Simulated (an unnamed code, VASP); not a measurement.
# Cross-check of Te2Mo between VASP and the unnamed code, part 2 of 2

Aim: how closely do two programs agree when they are given the same cell, functional and k mesh? The cell is taken from a series of runs on this material, whose earlier steps may have relaxed, scaled, displaced or heated it; both programs get it as it stands.

VASP 6.6.1 and the unnamed code.

So far: The starting structure; the unnamed code: G0W0 gap, LDA.

## 3. VASP: G0W0 gap, LDA

Level of this step: G0W0 on LDA, no spin polarisation; plane waves and PAW (Te_GW, Mo_sv_GW) (VASP).

The same cell, functional (in two slightly different forms) and mesh now go to VASP, with its own data sets.

Lines of VASP's logs that name or quote its potential files are left out.

The run reads the wave functions of an earlier VASP run, which isn't shown here.

Input file INCAR:

```
SYSTEM = Te2Mo
PREC = Accurate
ENCUT = 370
ISMEAR = 0
SIGMA = 0.01
LREAL = .FALSE.
GGA = CA
NBANDS = 368
LASPH = .TRUE.
ALGO = EVGW0
NELMGW = 1
ENCUTGW = 100
NOMEGA = 64
PRECFOCK = Fast
NBANDSGW = 48
LWAVE = .FALSE.
LCHARG = .FALSE.
```

Input file POSCAR:

```
Te2Mo
1.0
    3.5182000000      0.0000000000      0.0000000000
   -1.7591000000      3.0468505756      0.0000000000
    0.0000000000      0.0000000000     13.9736000000
Te Mo
4 2
Direct
    0.3333333333      0.6666666667      0.6210000000
    0.6666666667      0.3333333333      0.1210000000
    0.3333333333      0.6666666667      0.8790000000
    0.6666666667      0.3333333333      0.3790000000
    0.3333333333      0.6666666667      0.2500000000
    0.6666666667      0.3333333333      0.7500000000
```

Input file KPOINTS:

```
Automatic mesh
0
Gamma
6 6 2
0 0 0
```

PAW data sets: Te_GW and Mo_sv_GW (LDA family, release 64).

Command:

```
$ mpirun -np 16 vasp_std
```

Numbers of over 12 decimals in the logs are rounded to 6 here.

The program printed:

```text
[banner, memory and clock lines left out]
running   16 mpi-ranks, on    1 nodes
 distrk:  each k-point on   16 cores,    1 groups
 distr:  one band on    1 cores,   16 groups

 POSCAR found type information on POSCAR TeMo
 POSCAR found :  2 types and       6 ions
|                                                                             |
|           W    W    AA    RRRRR   N    N  II  N    N   GGGG   !!!           |
|           W    W   A  A   R    R  NN   N  II  NN   N  G    G  !!!           |
|           W    W  A    A  R    R  N N  N  II  N N  N  G       !!!           |
|           W WW W  AAAAAA  RRRRR   N  N N  II  N  N N  G  GGG   !            |
|           WW  WW  A    A  R   R   N   NN  II  N   NN  G    G                |
|           W    W  A    A  R    R  N    N  II  N    N   GGGG   !!!           |
|                                                                             |
|     For optimal performance we recommend to set                             |
|       NCORE = 2 up to number-of-cores-per-socket                            |
|     NCORE specifies how many cores store one orbital (NPAR=cpu/NCORE).      |
|     This setting can greatly improve the performance of VASP for DFT.       |
|     The default, NCORE=1 might be grossly inefficient on modern             |
|     multi-core architectures or massively parallel machines. Do your [...]  |
|     Unfortunately you need to use the default for GW and RPA                |
|     calculations (for HF NCORE is supported but not extensively tested      |
|     yet).                                                                   |
|                                                                             |

|                                                                             |
|           W    W    AA    RRRRR   N    N  II  N    N   GGGG   !!!           |
|           W    W   A  A   R    R  NN   N  II  NN   N  G    G  !!!           |
|           W    W  A    A  R    R  N N  N  II  N N  N  G       !!!           |
|           W WW W  AAAAAA  RRRRR   N  N N  II  N  N N  G  GGG   !            |
|           WW  WW  A    A  R   R   N   NN  II  N   NN  G    G                |
|           W    W  A    A  R    R  N    N  II  N    N   GGGG   !!!           |
|                                                                             |
|     The default for ENCUTGWSOFT is different in this version of VASP.       |
|     please manually set ENCUTGWSOFT =100 in the INCAR file.                 |
|                                                                             |

 LDA part: xc-table for (Slater(with rela. corr.)+CA(PZ))
 , standard interpolation
 found WAVECAR, reading the header
 POSCAR, INCAR and KPOINTS ok, starting setup
 FFT: planning ... GRIDC
 FFT: planning ... GRID_SOFT
 FFT: planning ... GRID
 reading WAVECAR
 the WAVECAR file was read successfully
 initial charge from wavefunction

 The Fermi energy was updated, please check that it is located mid-gap
 values below the HOMO (VB) or above the LUMO (CB) will cause erroneous energies
 E-fermi :   8.3450

 calculate exact exchange contribution
 the WAVEDER file was read successfully
|                                                                             |
|           W    W    AA    RRRRR   N    N  II  N    N   GGGG   !!!           |
|           W    W   A  A   R    R  NN   N  II  NN   N  G    G  !!!           |
|           W    W  A    A  R    R  N N  N  II  N N  N  G       !!!           |
|           W WW W  AAAAAA  RRRRR   N  N N  II  N  N N  G  GGG   !            |
|           WW  WW  A    A  R   R   N   NN  II  N   NN  G    G                |
|           W    W  A    A  R    R  N    N  II  N    N   GGGG   !!!           |
|                                                                             |
|     Automatic setting of frequency mesh for GW failed. Frequency mesh       |
|     properly not suitable for determining QP energies. Consider             |
|     increasing number of kpoints.                                           |
|                                                                             |

energies w=
    0.000    0.000    0.665    0.000    1.328    0.000    1.988    0.000
    2.643    0.000    3.294    0.000    3.938    0.000    4.574    0.000
    5.203    0.000    5.823    0.000    6.435    0.000    7.039    0.000
    7.634    0.000    8.221    0.000    8.801    0.000    9.374    0.000
    9.941    0.000   10.503    0.000   11.061    0.000   11.615    0.000
   12.167    0.000   12.718    0.000   13.269    0.000   13.822    0.000
   14.377    0.000   14.935    0.000   15.500    0.000   16.071    0.000
   16.652    0.000   17.242    0.000   17.846    0.000   18.464    0.000
   19.099    0.000   19.754    0.000   20.431    0.000   21.134    0.000
   21.867    0.000   22.632    0.000   23.436    0.000   24.283    0.000
   25.180    0.000   26.133    0.000   27.151    0.000   28.243    0.000
   29.422    0.000   30.700    0.000   32.094    0.000   33.624    0.000
   35.316    0.000   37.198    0.000   39.309    0.000   41.698    0.000
   44.427    0.000   47.578    0.000   51.260    0.000   55.623    0.000
   60.875    0.000   67.322    0.000   75.420    0.000   85.888    0.000
   99.932    0.000  119.733    0.000  149.688    0.000  200.188    0.000
 responsefunction array rank=     352
 LDA part: xc-table for (Slater(with rela. corr.)+CA(PZ))
 , standard interpolation

 allocating   4 responsefunctions rank=   352
 shmem allocating  64 responsefunctions rank=   352
 response function shared by NCSHMEM nodes    1
 Doing            4  frequencies on each core in blocks of           64
NQ=   1    0.0000    0.0000    0.0000,
|.........|.........|.........|.........|.........|.........|.........|.........
 performed       1775000 updates of chi_q(r,r)
[... 3 lines left out ...]
 performed       5175000 updates of chi_q(r,r)
 total number of BLAS operations       4481.32 Gflops
NQ=   3    0.3333    0.0000    0.0000,
|.........|.........|.........|.........|.........|.........|.........|.........
 performed       8575000 updates of chi_q(r,r)
 total number of BLAS operations       7644.29 Gflops
NQ=   4    0.5000    0.0000    0.0000,
|.........|.........|.........|.........|.........|.........|.........|.........
 performed      11056000 updates of chi_q(r,r)
 total number of BLAS operations       9966.35 Gflops
NQ=   5    0.1667    0.1667    0.0000,
|.........|.........|.........|.........|.........|.........|.........|.........
 performed      14456000 updates of chi_q(r,r)
 total number of BLAS operations      13092.32 Gflops
NQ=   6    0.3333    0.1667    0.0000,
|.........|.........|.........|.........|.........|.........|.........|.........
 performed      18280000 updates of chi_q(r,r)
 total number of BLAS operations      16754.73 Gflops
NQ=   7    0.3333    0.3333    0.0000,
|.........|.........|.........|.........|.........|.........|.........|.........
 performed      20408000 updates of chi_q(r,r)
 total number of BLAS operations      18711.44 Gflops
NQ=   8    0.0000    0.0000    0.5000,
|.........|.........|.........|.........|.........|.........|.........|.........
 performed      22183000 updates of chi_q(r,r)
 total number of BLAS operations      20183.79 Gflops
NQ=   9    0.1667    0.0000    0.5000,
|.........|.........|.........|.........|.........|.........|.........|.........
 performed      25583000 updates of chi_q(r,r)
 total number of BLAS operations      23039.24 Gflops
NQ=  10    0.3333    0.0000    0.5000,
|.........|.........|.........|.........|.........|.........|.........|.........
 performed      28983000 updates of chi_q(r,r)
 total number of BLAS operations      26333.39 Gflops
NQ=  11    0.5000    0.0000    0.5000,
|.........|.........|.........|.........|.........|.........|.........|.........
 performed      31464000 updates of chi_q(r,r)
 total number of BLAS operations      28628.38 Gflops
NQ=  12    0.1667    0.1667    0.5000,
|.........|.........|.........|.........|.........|.........|.........|.........
 performed      34864000 updates of chi_q(r,r)
 total number of BLAS operations      31809.92 Gflops
NQ=  13    0.3333    0.1667    0.5000,
|.........|.........|.........|.........|.........|.........|.........|.........
 performed      38688000 updates of chi_q(r,r)
 total number of BLAS operations      35514.79 Gflops
NQ=  14    0.3333    0.3333    0.5000,
|.........|.........|.........|.........|.........|.........|.........|.........
 performed      40816000 updates of chi_q(r,r)
 total number of BLAS operations      37368.99 Gflops
 resolving degeneracies of screened two electron integrals

 calculate QP shifts <psi_nk| G(iteration)W_0 |psi_nk>: iteration 1
 entering main loop
```

OUTCAR, selected parts (step 3):

```text
ion  position               nearest neighbor table
   1  0.333  0.667  0.621-   6 2.72   6 2.72   6 2.72   3 3.61
   2  0.667  0.333  0.121-   5 2.72   5 2.72   5 2.72   4 3.61
   3  0.333  0.667  0.879-   6 2.72   6 2.72   6 2.72   1 3.61
   4  0.667  0.333  0.379-   5 2.72   5 2.72   5 2.72   2 3.61
   5  0.333  0.667  0.250-   2 2.72   4 2.72   2 2.72   4 2.72   2 2.72   4 2.72
   6  0.667  0.333  0.750-   1 2.72   3 2.72   1 2.72   3 2.72   1 2.72   3 2.72

  LATTYP: Found a hexagonal cell.
 ALAT       =     3.5182000000
 C/A-ratio  =     3.9718037633

 Subroutine GETGRP returns: Found 24 space group operations
 (whereof 12 operations were pure point group operations)

The static configuration has the point symmetry D_3d.
 The point group associated with its full space group is D_6h.

 Found     14 irreducible k-points:

   k-points           NKPTS =     14   k-points in BZ     NKDIM =     72   number of bands    NBANDS=    368

   dimension x,y,z NGX =    24 NGY =   24 NGZ =   90
   dimension x,y,z NGXF=    48 NGYF=   48 NGZF=  180

   ENCUT  =  370.0 eV  27.19 Ry    5.21 a.u.   5.52  5.52 21.92*2*pi/ulx,y,z

   NELECT =      52.0000    total number of electrons

  energy-cutoff  :      370.00
  volume of cell :      149.79
      direct lattice vectors                 reciprocal lattice vectors
     3.518200000  0.000000000  0.000000000     0.284236257  0.164103880  0.000000000
    -1.759100000  3.046850576  0.000000000     0.000000000  0.328207759  0.000000000
     0.000000000  0.000000000 13.973600000     0.000000000  0.000000000  0.071563520

 k-points in reciprocal lattice and weights: Automatic mesh
   0.00000000  0.00000000  0.00000000       0.014
   0.16666667  0.00000000  0.00000000       0.083
   0.33333333  0.00000000  0.00000000       0.083
   0.50000000  0.00000000  0.00000000       0.042
   0.16666667  0.16666667  0.00000000       0.083
   0.33333333  0.16666667  0.00000000       0.167
   0.33333333  0.33333333  0.00000000       0.028
   0.00000000  0.00000000  0.50000000       0.014
   0.16666667  0.00000000  0.50000000       0.083
[...]
0.33333333  0.16666667  0.50000000       0.167
   0.33333333  0.33333333  0.50000000       0.028

 E-fermi :   8.3450

 QP shifts <psi_nk| G(iteration)W_0 |psi_nk>: iteration 1
 for sc-GW calculations column KS-energies equals QP-energies in previous step
 and V_xc(KS)=  KS-energies - (<T + V_ion + V_H > + <T+V_H+V_ion>^1  + <V_x>^1)
 k-point   1 :       0.0000    0.0000    0.0000
  band No.  KS-energies  QP-energies   sigma(KS)   V_xc(KS)     V^pw_x(r,r')   Z            occupation Imag(sigma)
    ...
     23       6.9163       7.2075     -15.5648     -15.9603     -16.5954       0.7361       2.0000       0.1654
     24       6.9163       7.2075     -15.5648     -15.9603     -16.5954       0.7361       2.0000       0.1654
     25       7.6403       7.5041     -11.6830     -11.5066     -12.7400       0.7719       2.0000       0.1453
     26       7.9505       8.2371     -15.1443     -15.5353     -15.5951       0.7329       2.0000       0.1102
     27      10.8286      11.3502     -12.3490     -13.0375      -8.6047       0.7577       0.0000      -0.2529
     28      10.8286      11.3502     -12.3490     -13.0375      -8.6047       0.7577       0.0000      -0.2529
     29      10.9597      11.4745     -12.2536     -12.9318      -8.4431       0.7591       0.0000      -0.2629
     30      10.9597      11.4745     -12.2536     -12.9318      -8.4431       0.7591       0.0000      -0.2629
    ...

 k-point   2 :       0.1667    0.0000    0.0000
  band No.  KS-energies  QP-energies   sigma(KS)   V_xc(KS)     V^pw_x(r,r')   Z            occupation Imag(sigma)
    ...
     23       6.7174       6.7258     -12.9761     -12.9872     -14.2030       0.7550       2.0000       0.1766
     24       6.9440       7.1868     -14.7727     -15.1054     -15.7929       0.7298       2.0000       0.1835
     25       7.5027       7.7551     -14.7861     -15.1302     -15.5251       0.7334       2.0000       0.1411
     26       7.6886       7.5793     -11.6920     -11.5504     -12.6966       0.7718       2.0000       0.1390
     27       9.7182      10.2770     -13.0679     -13.8146      -9.4080       0.7482       0.0000      -0.2296
     28       9.9888      10.6373     -13.4556     -14.3166      -9.7652       0.7531       0.0000      -0.2182
     29      10.0246      10.5758     -13.4953     -14.2370      -9.6584       0.7431       0.0000      -0.2620
     30      10.2590      10.8808     -13.5602     -14.3876      -9.8064       0.7515       0.0000      -0.2308
    ...

 k-point   3 :       0.3333    0.0000    0.0000
  band No.  KS-energies  QP-energies   sigma(KS)   V_xc(KS)     V^pw_x(r,r')   Z            occupation Imag(sigma)
    ...
     23       6.6525       6.6175     -12.6774     -12.6309     -14.0797       0.7520       2.0000       0.1935
     24       6.8734       7.0657     -14.3284     -14.5904     -15.3855       0.7343       2.0000       0.1852
     25       7.0361       7.1250     -13.5299     -13.6491     -14.7165       0.7457       2.0000       0.1778
     26       7.1813       7.3149     -13.9587     -14.1381     -15.0262       0.7447       2.0000       0.1665
     27       9.0367       9.6692     -14.5814     -15.4472     -10.9239       0.7306       0.0000      -0.2105
     28       9.4267      10.0268     -14.5290     -15.3472     -10.9601       0.7333       0.0000      -0.2197
     29       9.6489      10.2725     -14.8163     -15.6702     -10.8617       0.7304       0.0000      -0.2596
     30       9.6606      10.2488     -14.3815     -15.1809     -10.7332       0.7358       0.0000      -0.2347
    ...

 k-point   4 :       0.5000    0.0000    0.0000
  band No.  KS-energies  QP-energies   sigma(KS)   V_xc(KS)     V^pw_x(r,r')   Z            occupation Imag(sigma)
    ...
     23       6.9433       6.9331     -12.6736     -12.6600     -13.6761       0.7526       2.0000       0.1652
     24       6.9935       7.1146     -13.7569     -13.9201     -14.7295       0.7413       2.0000       0.1686
     25       7.3398       7.3007     -12.1127     -12.0614     -13.1706       0.7633       2.0000       0.1528
     26       7.6294       7.6326     -12.5610     -12.5651     -13.4865       0.7623       2.0000       0.1380
     27       9.1955       9.9412     -16.4991     -17.5424     -12.7532       0.7148       0.0000      -0.2271
     28       9.2538       9.9839     -16.2600     -17.2791     -12.4702       0.7165       0.0000      -0.2324
     29       9.3798      10.0824     -15.6334     -16.6094     -11.5973       0.7199       0.0000      -0.2568
     30       9.7159      10.4327     -16.1738     -17.1738     -11.8708       0.7168       0.0000      -0.2968
    ...

[... 4 further parts left out ...]
```

This run has no spin polarisation, so a moment on Mo, if there is one, isn't seen.

## 4. Differences

Known differences besides the potentials themselves: the two LDA forms differ slightly; fixed occupations in the unnamed code, narrow Gaussian smearing in VASP; the data sets hold 92 valence electrons in the unnamed code (on its PAW soft_1 files) and 52 in VASP; the cutoff is 420 eV in the unnamed code and 370 eV in VASP; VASP's log shows a relativistic correction to its local exchange, the unnamed code's none; the unnamed code integrates over frequency by contour deformation, VASP on a grid of NOMEGA points; the unnamed code's G0W0 levels solve the quasiparticle equation, VASP's are linearised. Total energies have different zeros and are not compared.

Both answers:

```tsv
quantity	unnamed code	VASP	difference
G0W0 gap on the mesh (eV)	0.97	1.05	-0.07
Kohn-Sham gap under it (eV)	0.80	0.79	+0.01
```

VASP's log warns that its frequency grid doesn't suit quasiparticle energies on this mesh.

## 5. Outcome

```json
{
 "difference in G0W0 gap on the mesh (G0W0 gap, LDA)": "-0.074 eV"
}
```

What this shows: The difference in G0W0 gap on the mesh is -0.074 eV (G0W0 gap, LDA). The data sets hold unlike numbers of valence electrons (92 in the unnamed code and 52 in VASP), so part of the differences comes from the potentials. How closely two codes agree says nothing of how well the functional describes the real material.

## Correction: the frequency grid was too coarse

The log of VASP's run of step 3 flags a fault:

```text
 -----------------------------------------------------------------------------
|                                                                             |
|           W    W    AA    RRRRR   N    N  II  N    N   GGGG   !!!           |
|           W    W   A  A   R    R  NN   N  II  NN   N  G    G  !!!           |
|           W    W  A    A  R    R  N N  N  II  N N  N  G       !!!           |
|           W WW W  AAAAAA  RRRRR   N  N N  II  N  N N  G  GGG   !            |
|           WW  WW  A    A  R   R   N   NN  II  N   NN  G    G                |
|           W    W  A    A  R    R  N    N  II  N    N   GGGG   !!!           |
|                                                                             |
|     Automatic setting of frequency mesh for GW failed. Frequency mesh       |
|     properly not suitable for determining QP energies. Consider             |
|     increasing number of kpoints.                                           |
|                                                                             |
 -----------------------------------------------------------------------------
```

With NOMEGA = 64 and the range left to VASP, the grid reaches 200 eV, and near 10 eV its points lie 0.56 eV apart. Its first step, 0.67 eV, is too large beside a starting gap of 0.79 eV. The warning suggests more k points, but the grid itself can be refined on the same mesh. A coarse grid also brings a wide broadening, because the default CSHIFT goes as OMEGAMAX/NOMEGA, and that shifts the quasiparticle levels.

The cure is more frequencies, with the end of the grid's dense part (OMEGAMAX) set by hand. CSHIFT is fixed as well, or the broadening would change with every grid. After a fresh ground state and empty bands, the GW step runs with these changes:

```diff
-NOMEGA = 64
+NOMEGA = 384
+MAXMEM = 1400
+OMEGAMAX = 30
+CSHIFT = 0.2
```

MAXMEM only caps each rank's memory. Started by `mpirun -np 23 vasp_std`, it gives these band edges in OUTCAR:

```text
 k-point   1 :       0.0000    0.0000    0.0000
  band No.  KS-energies  QP-energies   sigma(KS)   V_xc(KS)     V^pw_x(r,r')   Z            occupation Imag(sigma)
    ...
     26       7.9505       8.2529     -15.1164     -15.5353     -15.5951       0.7217       2.0000       0.0163
    ...
 k-point   5 :       0.1667    0.1667    0.0000
  band No.  KS-energies  QP-energies   sigma(KS)   V_xc(KS)     V^pw_x(r,r')   Z            occupation Imag(sigma)
    ...
     27       8.7394       9.2212     -13.4041     -14.0614     -10.0798       0.7330       0.0000      -0.0410
```

All runs of the test:

| run | NOMEGA | OMEGAMAX (eV) | CSHIFT (eV) | spacing near 10 eV (eV) | grid warning | gap (eV) |
| --- | --- | --- | --- | --- | --- | --- |
| first run | 64 | default | default | 0.56 | yes | 1.048 |
| the same again | 64 | default | default | 0.56 | yes | 1.048 |
| test | 192 | 30 | 0.4 | 0.30 | no | 0.981 |
| test | 192 | 30 | 0.2 | 0.30 | no | 0.967 |
| rerun | 384 | 30 | 0.2 | 0.15 | no | 0.968 |

Doubling the grid from 192 to 384 points moves the gap by 2 meV, and the warning is gone. Halving the broadening from 0.4 to 0.2 eV moves it by 14 meV. So the frequency integration is now good to about 0.02 eV. Differences are taken before rounding. The first run was on 16 MPI ranks of Intel Xeon Platinum 8488C (Sapphire Rapids), shared host. The new runs used another build of VASP 6.6.1, on 23 MPI ranks of AMD EPYC (Zen 4) in a virtual machine, shared host.

The quasiparticle gap on this mesh is 0.97 eV, not 1.05 eV: the first grid put it 0.08 eV (8 %) too high. The GW correction to the starting gap is +0.18 eV in place of +0.26 eV. The smallest direct gap goes from 1.38 to 1.30 eV. Any other number that rests on VASP's first quasiparticle levels is still that of the coarse grid. Convergence in the bands, the response cutoff and the k mesh is a separate matter, which this test doesn't settle.

Beside the unnamed code, whose run is unchanged:

| quantity (eV) | unnamed code | VASP, first | VASP, rerun | difference, first | difference, rerun |
| --- | --- | --- | --- | --- | --- |
| G0W0 gap | 0.97 | 1.05 | 0.97 | -0.07 | +0.01 |

The two programs' G0W0 gaps were 0.07 eV apart, and now are 0.01 eV apart. Most of the first difference came from VASP's frequency grid.

[Lines on the potential files, build, host, timing and source positions are cut from VASP's logs without a mark.]

[Logs are printed without paths, hosts, clocks, repeated set-up lines and the standing remarks that a program may print on its own settings, such as how far it seeks lower states.]

[Hosts, paths, dates, database ids (printed as entryN), source tags and the programs' standing remarks are cut or masked in the printed files.]
